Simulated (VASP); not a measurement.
# GW-BSE spectrum of NaCl, part 2 of 4

Wanted: the lowest vertical excitons of NaCl and its absorption. The cell is of the rock-salt type, one of the forms listed for this formula, which need not be the common one. The start is a cell from a database of measured crystal structures.

VASP 6.6.1, plane waves and PAW; the level of theory is named at each step.

So far. Step 2 (Ground state): The cell has a gap of 5.16 eV on mesh and path. Step 3 (Empty bands): WAVECAR now holds 104 bands for 16 electrons. Its independent-particle dielectric tensor has xx, yy, zz = 2.8, 2.8, 2.8 on this mesh. It isn't tested for convergence in mesh or bands and lacks local fields, and at a small direct gap a coarse mesh makes it too large, which overscreens the GW step.

The database entry behind the starting cell differs from later determinations by our own check (an axis about 0.4 % short against later determinations), so it need not match the best structure at ambient conditions.

### Step 4. G0W0

This step: G0W0 on PBE; plane waves and PAW (Cl_GW, Na_sv_GW) (VASP 6.6.1).

One pass of GW corrects the levels to first order, with G and W from the starting orbitals. LWAVE keeps the quasiparticle levels in WAVECAR, and the W files hold the screened interaction for the next step.

Contents of INCAR:

```
SYSTEM = NaCl
PREC = Accurate
ENCUT = 400
ISMEAR = 0
SIGMA = 0.01
LREAL = .FALSE.
GGA = PE
NBANDS = 104
ALGO = EVGW0
NELMGW = 1
ENCUTGW = 100
NOMEGA = 48
PRECFOCK = Fast
NBANDSGW = 16
LWAVE = .TRUE.
LCHARG = .FALSE.
```

Contents of POSCAR:

```
NaCl
1.0
    0.0000000000      2.8100000000      2.8100000000
    2.8100000000      0.0000000000      2.8100000000
    2.8100000000      2.8100000000      0.0000000000
Cl Na
1 1
Direct
    0.5000000000      0.5000000000      0.5000000000
    0.0000000000      0.0000000000      0.0000000000
```

Contents of KPOINTS:

```
Automatic mesh
0
Gamma
10 10 10
0 0 0
```

The projector-augmented-wave data sets are Cl_GW and Na_sv_GW (PBE family, release 64).

Started as:

```
> mpirun -np 8 vasp_std
```

Log:

```text
[banner, memory and clock lines left out]
running    8 mpi-ranks, on    1 nodes
 distrk:  each k-point on    8 cores,    1 groups
 distr:  one band on    1 cores,    8 groups

 POSCAR found type information on POSCAR ClNa
 POSCAR found :  2 types and       2 ions
 [... a notice as in an earlier step ...]

|                                                                             |
|           W    W    AA    RRRRR   N    N  II  N    N   GGGG   !!!           |
|           W    W   A  A   R    R  NN   N  II  NN   N  G    G  !!!           |
|           W    W  A    A  R    R  N N  N  II  N N  N  G       !!!           |
|           W WW W  AAAAAA  RRRRR   N  N N  II  N  N N  G  GGG   !            |
|           WW  WW  A    A  R   R   N   NN  II  N   NN  G    G                |
|           W    W  A    A  R    R  N    N  II  N    N   GGGG   !!!           |
|                                                                             |
|     The default for ENCUTGWSOFT is different in this version of VASP.       |
|     please manually set ENCUTGWSOFT =100 in the INCAR file.                 |
|                                                                             |

 LDA part: xc-table for (Slater+PW92), standard interpolation
 found WAVECAR, reading the header
 POSCAR, INCAR and KPOINTS ok, starting setup
 FFT: planning ... GRIDC
 FFT: planning ... GRID_SOFT
 FFT: planning ... GRID
 reading WAVECAR
 the WAVECAR file was read successfully
 initial charge from wavefunction
 available memory per node:     40.64 GB, setting MAXMEM to     41613

 The Fermi energy was updated, please check that it is located mid-gap
 values below the HOMO (VB) or above the LUMO (CB) will cause erroneous energies
 E-fermi :   1.7024

 calculate exact exchange contribution
 the WAVEDER file was read successfully
energies w=
    0.000    0.000    1.597    0.000    3.187    0.000    4.767    0.000
    6.331    0.000    7.876    0.000    9.397    0.000   10.894    0.000
   12.365    0.000   13.811    0.000   15.232    0.000   16.630    0.000
   18.008    0.000   19.367    0.000   20.711    0.000   22.045    0.000
   23.372    0.000   24.695    0.000   26.021    0.000   27.353    0.000
   28.697    0.000   30.059    0.000   31.445    0.000   32.862    0.000
   34.317    0.000   35.818    0.000   37.376    0.000   38.999    0.000
   40.702    0.000   42.497    0.000   44.402    0.000   46.435    0.000
   48.621    0.000   50.987    0.000   53.567    0.000   56.405    0.000
   59.552    0.000   63.075    0.000   67.060    0.000   71.620    0.000
   76.902    0.000   83.109    0.000   90.523    0.000   99.545    0.000
  110.777    0.000  125.146    0.000  144.175    0.000  170.541    0.000
 responsefunction array rank=     120
 LDA part: xc-table for (Slater+PW92), standard interpolation

 min. memory requirement per mpi rank    803.7 MB, per node   6429.7 MB

 allocating   6 responsefunctions rank=   120
 shmem allocating  48 responsefunctions rank=   120
 response function shared by NCSHMEM nodes    1
 Doing            6  frequencies on each core in blocks of           48
NQ=   1    0.0000    0.0000    0.0000,
|.........|.........|.........|.........|.........|.........|.........|.........
 performed       1692000 updates of chi_q(r,r)
 total number of BLAS operations        172.88 Gflops
NQ=   2    0.1000    0.0000    0.0000,
|.........|.........|.........|.........|.........|.........|.........|.........
 performed       4399000 updates of chi_q(r,r)
 total number of BLAS operations        420.86 Gflops
NQ=   3    0.2000    0.0000    0.0000,
|.........|.........|.........|.........|.........|.........|.........|.........
 performed       7106000 updates of chi_q(r,r)
 total number of BLAS operations        655.14 Gflops
NQ=   4    0.3000    0.0000    0.0000,
|.........|.........|.........|.........|.........|.........|.........|.........
 performed       9813000 updates of chi_q(r,r)
 total number of BLAS operations        863.16 Gflops
NQ=   5    0.4000    0.0000    0.0000,
|.........|.........|.........|.........|.........|.........|.........|.........
 performed      12520000 updates of chi_q(r,r)
 total number of BLAS operations       1075.44 Gflops
NQ=   6    0.5000    0.0000    0.0000,
|.........|.........|.........|.........|.........|.........|.........|.........
 performed      14655000 updates of chi_q(r,r)
 total number of BLAS operations       1274.67 Gflops
NQ=   7    0.1000    0.1000    0.0000,
|.........|.........|.........|.........|.........|.........|.........|.........
 performed      17092000 updates of chi_q(r,r)
 total number of BLAS operations       1506.38 Gflops
NQ=   8    0.2000    0.1000    0.0000,
|.........|.........|.........|.........|.........|.........|.........|.........
 performed      21157000 updates of chi_q(r,r)
 total number of BLAS operations       1844.74 Gflops
NQ=   9    0.3000    0.1000    0.0000,
|.........|.........|.........|.........|.........|.........|.........|.........
 performed      25222000 updates of chi_q(r,r)
 total number of BLAS operations       2176.50 Gflops
NQ=  10    0.4000    0.1000    0.0000,
|.........|.........|.........|.........|.........|.........|.........|.........
 performed      29287000 updates of chi_q(r,r)
 total number of BLAS operations       2508.26 Gflops
NQ=  11    0.5000    0.1000    0.0000,
|.........|.........|.........|.........|.........|.........|.........|.........
 performed      33352000 updates of chi_q(r,r)
 total number of BLAS operations       2840.02 Gflops
NQ=  12   -0.4000    0.1000    0.0000,
|.........|.........|.........|.........|.........|.........|.........|.........
 performed      37417000 updates of chi_q(r,r)
 total number of BLAS operations       3185.05 Gflops
NQ=  13   -0.3000    0.1000    0.0000,
|.........|.........|.........|.........|.........|.........|.........|.........
 performed      41482000 updates of chi_q(r,r)
 total number of BLAS operations       3510.27 Gflops
NQ=  14   -0.2000    0.1000    0.0000,
|.........|.........|.........|.........|.........|.........|.........|.........
 performed      45547000 updates of chi_q(r,r)
 total number of BLAS operations       3862.03 Gflops
NQ=  15   -0.1000    0.1000    0.0000,
|.........|.........|.........|.........|.........|.........|.........|.........
 performed      48707000 updates of chi_q(r,r)
 total number of BLAS operations       4140.75 Gflops
NQ=  16    0.2000    0.2000    0.0000,
|.........|.........|.........|.........|.........|.........|.........|.........
 performed      51144000 updates of chi_q(r,r)
 total number of BLAS operations       4339.70 Gflops
NQ=  17    0.3000    0.2000    0.0000,
|.........|.........|.........|.........|.........|.........|.........|.........
 performed      55209000 updates of chi_q(r,r)
 total number of BLAS operations       4645.70 Gflops
NQ=  18    0.4000    0.2000    0.0000,
|.........|.........|.........|.........|.........|.........|.........|.........
 performed      59274000 updates of chi_q(r,r)
 total number of BLAS operations       4951.71 Gflops
NQ=  19    0.5000    0.2000    0.0000,
|.........|.........|.........|.........|.........|.........|.........|.........
 performed      63339000 updates of chi_q(r,r)
 total number of BLAS operations       5270.46 Gflops
NQ=  20   -0.4000    0.2000    0.0000,
|.........|.........|.........|.........|.........|.........|.........|.........
 performed      67404000 updates of chi_q(r,r)
 total number of BLAS operations       5602.22 Gflops
NQ=  21   -0.3000    0.2000    0.0000,
|.........|.........|.........|.........|.........|.........|.........|.........
 performed      71469000 updates of chi_q(r,r)
 total number of BLAS operations       5920.97 Gflops
NQ=  22   -0.2000    0.2000    0.0000,
|.........|.........|.........|.........|.........|.........|.........|.........
 performed      74629000 updates of chi_q(r,r)
 total number of BLAS operations       6168.74 Gflops
NQ=  23    0.3000    0.3000    0.0000,
|.........|.........|.........|.........|.........|.........|.........|.........
 performed      77066000 updates of chi_q(r,r)
 total number of BLAS operations       6363.77 Gflops
NQ=  24    0.4000    0.3000    0.0000,
|.........|.........|.........|.........|.........|.........|.........|.........
 performed      81131000 updates of chi_q(r,r)
 total number of BLAS operations       6708.80 Gflops
NQ=  25    0.5000    0.3000    0.0000,
|.........|.........|.........|.........|.........|.........|.........|.........
 performed      85196000 updates of chi_q(r,r)
 total number of BLAS operations       7047.16 Gflops
NQ=  26   -0.4000    0.3000    0.0000,
|.........|.........|.........|.........|.........|.........|.........|.........
 performed      89261000 updates of chi_q(r,r)
 total number of BLAS operations       7378.92 Gflops
NQ=  27   -0.3000    0.3000    0.0000,
|.........|.........|.........|.........|.........|.........|.........|.........
 performed      92421000 updates of chi_q(r,r)
 total number of BLAS operations       7636.81 Gflops
NQ=  28    0.4000    0.4000    0.0000,
|.........|.........|.........|.........|.........|.........|.........|.........
 performed      94858000 updates of chi_q(r,r)
 total number of BLAS operations       7831.84 Gflops
NQ=  29    0.5000    0.4000    0.0000,
|.........|.........|.........|.........|.........|.........|.........|.........
 performed      98923000 updates of chi_q(r,r)
 total number of BLAS operations       8163.60 Gflops
NQ=  30   -0.4000    0.4000    0.0000,
|.........|.........|.........|.........|.........|.........|.........|.........
 performed     102083000 updates of chi_q(r,r)
 total number of BLAS operations       8426.62 Gflops
NQ=  31    0.5000    0.5000    0.0000,
|.........|.........|.........|.........|.........|.........|.........|.........
 performed     104081000 updates of chi_q(r,r)
 total number of BLAS operations       8561.94 Gflops
NQ=  32    0.3000    0.2000    0.1000,
|.........|.........|.........|.........|.........|.........|.........|.........
 performed     108186000 updates of chi_q(r,r)
 total number of BLAS operations       8864.61 Gflops
NQ=  33    0.4000    0.2000    0.1000,
|.........|.........|.........|.........|.........|.........|.........|.........
 performed     113050000 updates of chi_q(r,r)
 total number of BLAS operations       9253.73 Gflops
NQ=  34    0.5000    0.2000    0.1000,
|.........|.........|.........|.........|.........|.........|.........|.........
 performed     117914000 updates of chi_q(r,r)
 total number of BLAS operations       9635.11 Gflops
NQ=  35   -0.4000    0.2000    0.1000,
|.........|.........|.........|.........|.........|.........|.........|.........
 performed     121659000 updates of chi_q(r,r)
 total number of BLAS operations       9934.77 Gflops
NQ=  36    0.4000    0.3000    0.1000,
|.........|.........|.........|.........|.........|.........|.........|.........
 performed     125764000 updates of chi_q(r,r)
 total number of BLAS operations      10237.44 Gflops
NQ=  37    0.5000    0.3000    0.1000,
|.........|.........|.........|.........|.........|.........|.........|.........
 performed     130628000 updates of chi_q(r,r)
 total number of BLAS operations      10650.26 Gflops
NQ=  38   -0.4000    0.3000    0.1000,
|.........|.........|.........|.........|.........|.........|.........|.........
 performed     135492000 updates of chi_q(r,r)
 total number of BLAS operations      11055.10 Gflops
NQ=  39   -0.3000    0.3000    0.1000,
|.........|.........|.........|.........|.........|.........|.........|.........
 performed     140356000 updates of chi_q(r,r)
 total number of BLAS operations      11444.22 Gflops
NQ=  40   -0.2000    0.3000    0.1000,
|.........|.........|.........|.........|.........|.........|.........|.........
 performed     144075000 updates of chi_q(r,r)
 total number of BLAS operations      11741.75 Gflops
NQ=  41    0.5000    0.4000    0.1000,
|.........|.........|.........|.........|.........|.........|.........|.........
 performed     148180000 updates of chi_q(r,r)
 total number of BLAS operations      12083.44 Gflops
NQ=  42   -0.4000    0.4000    0.1000,
|.........|.........|.........|.........|.........|.........|.........|.........
 performed     153044000 updates of chi_q(r,r)
 total number of BLAS operations      12496.26 Gflops
NQ=  43   -0.3000    0.4000    0.1000,
|.........|.........|.........|.........|.........|.........|.........|.........
 performed     156763000 updates of chi_q(r,r)
 total number of BLAS operations      12787.87 Gflops
NQ=  44   -0.4000    0.5000    0.1000,
|.........|.........|.........|.........|.........|.........|.........|.........
 performed     159923000 updates of chi_q(r,r)
 total number of BLAS operations      13061.30 Gflops
NQ=  45   -0.4000    0.4000    0.2000,
|.........|.........|.........|.........|.........|.........|.........|.........
 performed     164028000 updates of chi_q(r,r)
 total number of BLAS operations      13423.38 Gflops
NQ=  46   -0.3000    0.4000    0.2000,
|.........|.........|.........|.........|.........|.........|.........|.........
 performed     167773000 updates of chi_q(r,r)
 total number of BLAS operations      13735.15 Gflops
NQ=  47   -0.3000    0.5000    0.2000,
|.........|.........|.........|.........|.........|.........|.........|.........
 performed     170933000 updates of chi_q(r,r)
 total number of BLAS operations      14008.59 Gflops
 resolving degeneracies of screened two electron integrals

 calculate QP shifts <psi_nk| G(iteration)W_0 |psi_nk>: iteration 1
 writing wavefunctions
 entering main loop
```

The job ended after 18 min (8 MPI ranks of Intel Xeon 6975P-C (Granite Rapids), shared host; peak memory 6.2 GiB; 2.2 h of CPU time).

Parts of OUTCAR (step 4):

```text
The static configuration has the point symmetry O_h .

 Found     47 irreducible k-points:

   k-points           NKPTS =     47   k-points in BZ     NKDIM =   1000   number of bands    NBANDS=    104

   NELECT =      16.0000    total number of electrons

 E-fermi :   1.7024

 QP shifts <psi_nk| G(iteration)W_0 |psi_nk>: iteration 1
 for sc-GW calculations column KS-energies equals QP-energies in previous step
 and V_xc(KS)=  KS-energies - (<T + V_ion + V_H > + <T+V_H+V_ion>^1  + <V_x>^1)
 k-point   1 :       0.0000    0.0000    0.0000
  band No.  KS-energies  QP-energies   sigma(KS)   V_xc(KS)     V^pw_x(r,r')   Z            occupation Imag(sigma)
    ...
      5     -13.5585     -14.9447     -16.9072     -14.9637     -24.2365       0.7132       2.0000       1.6847
      6      -0.8754      -2.6632     -16.7731     -14.5356     -18.8561       0.7990       2.0000       0.1849
      7      -0.8754      -2.6632     -16.7731     -14.5356     -18.8561       0.7990       2.0000       0.1849
      8      -0.8754      -2.6632     -16.7731     -14.5356     -18.8561       0.7990       2.0000       0.1849
      9       4.2803       5.2253      -7.0604      -8.1647      -4.1364       0.8557       0.0000      -0.1487
     10      10.1739      11.4790      -6.7616      -8.3076      -3.5289       0.8442       0.0000      -0.1956
     11      10.1739      11.4790      -6.7616      -8.3076      -3.5289       0.8442       0.0000      -0.1956
     12      10.1739      11.4790      -6.7616      -8.3076      -3.5289       0.8442       0.0000      -0.1956
    ...

 k-point   2 :       0.1000    0.0000    0.0000
  band No.  KS-energies  QP-energies   sigma(KS)   V_xc(KS)     V^pw_x(r,r')   Z            occupation Imag(sigma)
    ...
      5     -13.5273     -14.9108     -16.9455     -15.0069     -24.2693       0.7137       2.0000       1.6743
      6      -1.1253      -2.9429     -16.4155     -14.1310     -18.4895       0.7956       2.0000       0.1892
      7      -0.9026      -2.6970     -16.7446     -14.4984     -18.8315       0.7988       2.0000       0.1856
      8      -0.9026      -2.6970     -16.7446     -14.4984     -18.8315       0.7988       2.0000       0.1856
      9       4.6129       5.5854      -7.3243      -8.4657      -4.4025       0.8521       0.0000      -0.1508
     10       9.8062      11.0176      -6.6247      -8.0616      -3.4091       0.8430       0.0000      -0.1974
     11      10.3055      11.6219      -6.8126      -8.3743      -3.5598       0.8429       0.0000      -0.1990
     12      10.3055      11.6219      -6.8126      -8.3743      -3.5598       0.8429       0.0000      -0.1990
    ...

 k-point   3 :       0.2000    0.0000    0.0000
  band No.  KS-energies  QP-energies   sigma(KS)   V_xc(KS)     V^pw_x(r,r')   Z            occupation Imag(sigma)
    ...
      5     -13.4439     -14.8189     -17.0485     -15.1236     -24.3579       0.7144       2.0000       1.6468
      6      -1.6857      -3.5937     -15.8078     -13.4018     -17.9169       0.7931       2.0000       0.2060
      7      -0.9722      -2.7819     -16.6736     -14.4053     -18.7703       0.7978       2.0000       0.1876
      8      -0.9722      -2.7819     -16.6736     -14.4053     -18.7703       0.7978       2.0000       0.1876
      9       5.3680       6.3961      -7.5909      -8.8046      -4.6287       0.8471       0.0000      -0.1587
     10       9.2636      10.4122      -6.7305      -8.0975      -3.5338       0.8403       0.0000      -0.1982
     11      10.4913      11.8565      -7.0507      -8.6754      -3.7672       0.8403       0.0000      -0.2041
     12      10.4913      11.8565      -7.0507      -8.6754      -3.7672       0.8403       0.0000      -0.2041
    ...

[... 7 parts as in an earlier step ...]

[... 5 further parts left out ...]
```

This step gave:

```
quasiparticle gap on the mesh                 : 7.888 eV
smallest direct quasiparticle gap on the mesh : 7.888 eV
gap of the starting orbitals on the mesh      : 5.156 eV
```

GW takes the gap from 5.156 to 7.888 eV. The value holds for 104 bands, ENCUTGW = 100 eV and this mesh, and isn't shown to be converged in them.

### Correction: the frequency grid was too coarse

VASP gave no warning about it, but the frequency grid of the run of step 4 is coarse. With NOMEGA = 48 and the range left to VASP, the grid reaches 171 eV, and near 10 eV its points lie 1.50 eV apart. A coarse grid also brings a wide broadening, because the default CSHIFT goes as OMEGAMAX/NOMEGA, and that shifts the quasiparticle levels.

The cure is more frequencies, with the end of the grid's dense part (OMEGAMAX) set by hand. CSHIFT is fixed as well, or the broadening would change with every grid. After a fresh ground state and empty bands, the GW step runs with these changes:

```diff
-NOMEGA = 48
+NOMEGA = 384
+MAXMEM = 1400
+OMEGAMAX = 30
+CSHIFT = 0.2
```

MAXMEM only caps each rank's memory. Started by `mpirun -np 13 vasp_std`, it gives these band edges in OUTCAR:

```text
 k-point   1 :       0.0000    0.0000    0.0000
  band No.  KS-energies  QP-energies   sigma(KS)   V_xc(KS)     V^pw_x(r,r')   Z            occupation Imag(sigma)
    ...
      8      -0.8754      -2.6510     -16.7592     -14.5356     -18.8561       0.7985       2.0000       0.0240
      9       4.2803       5.1917      -7.1051      -8.1647      -4.1364       0.8602       0.0000      -0.0307
```

All runs of the test:

| run | NOMEGA | OMEGAMAX (eV) | CSHIFT (eV) | spacing near 10 eV (eV) | gap (eV) | wall time |
| --- | --- | --- | --- | --- | --- | --- |
| first run | 48 | default | default | 1.50 | 7.888 | 18 min |
| the same again | 48 | default | default | 1.50 | 7.888 | 20 min |
| test | 192 | 30 | 0.4 | 0.29 | 7.846 | 19 min |
| test | 192 | 30 | 0.2 | 0.29 | 7.844 | 18 min |
| rerun | 384 | 30 | 0.2 | 0.15 | 7.843 | 19 min |

Doubling the grid from 192 to 384 points moves the gap by 1 meV. Halving the broadening from 0.4 to 0.2 eV moves it by 2 meV. That leaves about 0.02 eV of doubt from the frequency integration. The first run was on 8 MPI ranks of Intel Xeon 6975P-C (Granite Rapids), shared host. The new runs used another build of VASP 6.6.1, on 13 MPI ranks of AMD EPYC (Zen 4) in a virtual machine, shared host.

The quasiparticle gap on this mesh is 7.84 eV, not 7.89 eV: the first grid put it 0.05 eV too high. The GW correction to the starting gap is +2.69 eV in place of +2.73 eV. Anything else that rests on VASP's first quasiparticle levels still carries the first grid's error. The reruns keep the bands, response cutoff and k mesh of the first, so they say nothing about convergence in those.

[end of part 2 of 4]

[Lines on the potential files, build, host, timing and source positions are cut from VASP's logs without a mark.]

[Logs are printed without paths, hosts, clocks, repeated set-up lines and the standing remarks that a program may print on its own settings, such as how far it seeks lower states.]

[Hosts, paths, dates, database ids (printed as entryN), source tags and the programs' standing remarks are cut or masked in the printed files.]

[Pressures printed for these runs are not shown converged in the cutoff: they can be off by several GPa and have the wrong sign.]

[In band tables of VASP the shares of atoms and orbitals are scaled to a sum of 1 inside the atoms' spheres.]
